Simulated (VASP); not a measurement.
A run of VASP 6.6.1 is set up as follows.

The input INCAR:

```
SYSTEM = HfB2
PREC = Accurate
ENCUT = 230
EDIFF = 1E-6
ISMEAR = 1
SIGMA = 0.1
LREAL = .False.
LASPH = .True.
NELM = 120
ALGO = Normal
ISIF = 3
LWAVE = .False.
LCHARG = .False.
GGA = PE
IBRION = 2
NSW = 60
EDIFFG = -0.005
```

Contents of KPOINTS:

```
Automatic mesh
0
Gamma
  16 16 12
  0 0 0
```

Contents of POSCAR:

```
HfB2
1.0
    3.1300000000      0.0000000000      0.0000000000
   -1.5650000000      2.7106595100      0.0000000000
    0.0000000000      0.0000000000      3.4600000000
Hf B
1 2
Direct
    0.0000000000      0.0000000000      0.0000000000
    0.3333333300      0.6666666700      0.5000000000
    0.6666666700      0.3333333300      0.5000000000
```

Potentials or basis: VASP PAW PBE potentials, recommended.

The run is started by

```console
$ cat potpaw_PBE.64/Hf_pv/POTCAR potpaw_PBE.64/B/POTCAR > POTCAR
$ mpirun -np 1 vasp_std > vasp.out
```

Predict the relaxed volume.

9.68 Å³/atom.

What does it give for the band gap on the k mesh?

None (metal or under the smearing width).

What does it give for the space group after relaxing?

P6/mmm (No. 191).

The path:
```csv
step,energy change (eV),largest force (eV/Å),pressure (GPa),volume (Å³)
1,0.0000,0.0000,-2.90,29.36
2,0.0034,0.0000,4.60,28.61
3,-0.0028,0.0000,0.02,29.05
4,-0.0028,0.0000,0.00,29.05
```

Spin-orbit coupling is left out, which matters for the levels of Hf. PBE usually gives volumes a little too large and moduli too small.

Time and hardware: the PBE cell relaxation behind this (3 atoms in its input) took 26 s of wall time on one MPI rank of Intel Xeon Platinum 8375C (Ice Lake). The host was shared with other jobs, which can slow a run.

A second look at the settings:

A setting needs another look in the VASP run above. ENCUT = 230 eV lies below the default cutoff (ENMAX) of the B potential. An incomplete basis shows most in the stress, where it acts as a false pressure (Pulay stress), and so also in a relaxed cell. The usual choice for stresses is about 1.3 times the largest ENMAX.

So the calculation was run again with this line in the INCAR, and nothing else changed:

```
ENCUT = 420
```

|  | first run | second run |
| --- | --- | --- |
| relaxed volume per atom (Å³) | 9.68 | 9.94 |
| relaxed length of the first cell vector (Å) | 3.122 | 3.143 |
| relaxed length of the third cell vector (Å) | 3.443 | 3.487 |

With the change the relaxed volume per atom grows by 0.26 Å³ (2.7 %). As far as this setting goes, the second run's values are the better ones. The other settings and the input cell are as before, and weren't tested.

Both runs used VASP 6.6.1, the later one in a build with local bug fixes that don't change this comparison. The second took 62 s on one core of an Intel Xeon 6975P-C, on a shared host.
